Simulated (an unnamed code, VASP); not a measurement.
## SbW2 in VASP and in the unnamed code

```
Sb W
1.0
     0.00000    3.13301    3.13301
     3.13301    0.00000    3.13301
     3.13301    3.13301    0.00000
Sb W
1 2
Direct
  0.50000 0.50000 0.50000
  0.25000 0.25000 0.25000
  0.75000 0.75000 0.75000
```

The cell was built by a generator and needn't be a form met in nature.

Alike in both runs: task relaxation of cell and atoms; functional BLYP; k mesh 7 × 7 × 7; occupations fermi-dirac, width 0.05 eV; no spin polarisation.

```csv
,VASP,unnamed code
version,VASP 6.6.1,unnamed code
potentials or method,"VASP PAW PBE potentials, release 64 (Sb, W_sv)",unnamed-code PAW
plane-wave cutoff (eV),600,420
valence electrons in the cell,33,43
```

VASP gave:

```
gap on the k mesh at the Fermi level, each at its own relaxed structure (eV) : none
relaxed volume (Å³/atom)                                                     : 21.55
relaxed cell length with the largest relative difference (Å)                 : 4.505
energy change over the relaxation (meV/atom)                                 : -26
```

Problem. What did the unnamed code give for the same quantities?

Solution. gap on the k mesh at the Fermi level, each at its own relaxed structure (eV): none; relaxed volume (Å³/atom): 21.43; relaxed cell length with the largest relative difference (Å): 4.496; energy change over the relaxation (meV/atom): -20.

A gap of «none» marks a metal or a gap that the smearing closes. The two sets of potentials don't hold the same shells in valence.

Caveats: the bands computed are all filled at some k points, so no gap is given (VASP); the PAW data sets were made with another functional, which shifts forces and pressure a little (VASP); the plane-wave basis is chosen anew once the cell has moved, so the energies of steps on either side of that aren't comparable (unnamed code); the PAW data sets come from PBE, with cores solved anew for the run's functional, which leaves a small shift of forces and pressure (unnamed code). The runs have no spin-orbit coupling, so splittings on Sb, W are missing.

Run times:

- unnamed code: 6.1 s of wall time on 2 threads of an Arm Neoverse V2, started by `dft run input.yaml --threads 2 --pin off --max-ram 5632MiB --backend cpu --events-out ev --progress --plain --runs-dir out`.

Each run was timed once on a shared host, so it is rough. The unnamed code's time covers its whole relaxation, of 6 steps. The unnamed code was a development build. These times show the scale of the cost.

A closer look at the VASP input:

There is a warning in the output of the VASP run above:

```
Your highest band is occupied at some k-points! Unless you are
performing a calculation for an insulator or semiconductor, without
unoccupied bands, you have included TOO FEW BANDS!! Please increase
the parameter NBANDS in file INCAR to ensure that the highest band
is unoccupied at all k-points. It is always recommended to include
a few unoccupied bands to accelerate the convergence of
molecular-dynamics runs (even for insulators or semiconductors),
since the presence of unoccupied bands improves wavefunction
prediction and helps to suppress 'band-crossings'.
```

With 20 bands the highest one wasn't always empty. A run without an empty band can't tell whether further states should be occupied, and if they should, its results are off.

So the calculation was run again with this line in the INCAR, all else as before:

```
NBANDS = 28
```

The warning no longer appears.

|  | first run | second run |
| --- | --- | --- |
| relaxed volume per atom (Å³) | 21.55 | 21.55 |
| relaxed length of the first cell vector (Å) | 4.505 | 4.505 |

Here the values hardly move, which could only be known by checking.

Both runs used VASP 6.6.1, the later one in a build with local bug fixes that don't change this comparison.
